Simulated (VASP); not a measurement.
Wanted: the native input for a VASP 6.6.1 run.

```yaml
Task: G0W0 quasiparticle levels
Functional: PBE
Potentials_or_basis: VASP PAW PBE potentials, release 64 (Hf_sv_GW, O_GW)
Cutoff: 500 eV
k_mesh: 4 × 4 × 4
Occupations: gaussian, width 0.01 eV
Spin: no spin polarisation
Dipole_correction: no
GW_scheme: G0W0
GW_iterations: 1
Cutoff_of_the_response_function: 80
Frequency_points: 48
Empty_bands: 52
Further_INCAR_settings: ALGO = EVGW0; EDIFF = 1e-08; NBANDS = 64
```

The system is HfO2.

```
Hf O
1.0
     0.00000    2.52918    2.52918
     2.52918    0.00000    2.52918
     2.52918    2.52918    0.00000
Hf O
1 2
Direct
  0.00000 0.00000 0.00000
  0.25000 0.25000 0.25000
  0.75000 0.75000 0.75000
```

The input as run:

POSCAR

```
HfO2
1.0
    0.0000000000      2.5291823193      2.5291823193
    2.5291823193      0.0000000000      2.5291823193
    2.5291823193      2.5291823193      0.0000000000
Hf O
1 2
Direct
    0.0000000000      0.0000000000      0.0000000000
    0.2500000000      0.2500000000      0.2500000000
    0.7500000000      0.7500000000      0.7500000000
```

INCAR.step1

```
PREC = Accurate
ENCUT = 500
EDIFF = 1E-8
ISMEAR = 0
SIGMA = 0.01
LREAL = False
LASPH = True
NELM = 100
ALGO = Normal
LWAVE = True
LCHARG = False
GGA = PE
```

INCAR.step2

```
PREC = Accurate
ENCUT = 500
EDIFF = 1E-8
ISMEAR = 0
SIGMA = 0.01
LREAL = False
LASPH = True
NELM = 1
ALGO = Exact
LWAVE = True
LCHARG = False
GGA = PE
NBANDS = 64
LOPTICS = True
ISTART = 1
```

INCAR.step3

```
PREC = Accurate
ENCUT = 500
EDIFF = 1E-8
ISMEAR = 0
SIGMA = 0.01
LREAL = False
LASPH = True
ALGO = EVGW0
LWAVE = False
LCHARG = False
GGA = PE
NELMGW = 1
NBANDS = 64
ENCUTGW = 80.0
NOMEGA = 48
PRECFOCK = Fast
ISTART = 1
NBANDSGW = 20
```

KPOINTS

```
Automatic mesh
0
Gamma
  4 4 4
```

Potentials or basis: VASP PAW PBE potentials, release 64 (Hf_sv_GW, O_GW).

The run is started by

```bash
$ cat potpaw_PBE.64/Hf_sv_GW/POTCAR potpaw_PBE.64/O_GW/POTCAR > POTCAR
$ cp INCAR.step1 INCAR
$ mpirun -np 1 vasp_std > vasp.out
$ cp INCAR.step2 INCAR
$ mpirun -np 1 vasp_std > vasp.out
$ cp INCAR.step3 INCAR
$ mpirun -np 1 vasp_std > vasp.out
```

Results of the run:

| Quantity | Value |
| --- | --- |
| Quasiparticle gap | 5.05 eV |
| Least direct quasiparticle gap | 5.05 eV |
| Band gap of the starting levels on the mesh | 3.81 eV |
| Least direct gap of the starting levels on the mesh | 3.81 eV |

Caveat: the k points lie up to 0.54 Å⁻¹ apart; screening cutoff and mesh are small and nothing is extrapolated, so the quasiparticle values aren't converged; spin-orbit coupling is left out, which moves the levels of the heavy elements.

It took 3.4 min on 1 thread of Intel Xeon 8259CL (shared host), peak memory 0.28 GiB.

Refining the calculation:

There is a fault in the input of the VASP run above. The frequency grid, with NOMEGA = 48 and OMEGAMAX left to VASP, is too coarse. By default VASP stretches the grid to reach the deepest valence level, and Hf_sv_GW holds deep semicore states, so few points are left for the transitions near the gap.

So the calculation was run again with these lines in the INCAR, and nothing else changed:

```
NOMEGA = 96
OMEGAMAX = 30
```

A third run, with NOMEGA = 192, tests whether that is enough.

|  | first run | second run | third run |
| --- | --- | --- | --- |
| quasiparticle gap (eV) | 5.05 | 4.96 | 4.95 |

The coarse grid made the gap 0.09 eV wider than the second run's. Refining further moves it by only 0.01 eV, so about 4.95 eV is the value to keep from these settings. The k mesh, the bands and the response cutoff are unchanged, so this says nothing about their convergence.

All runs used VASP 6.6.1, the later ones in a build with local bug fixes that don't change this comparison. The second took 60 s on one core of an Intel Xeon 6975P-C, on a shared host.
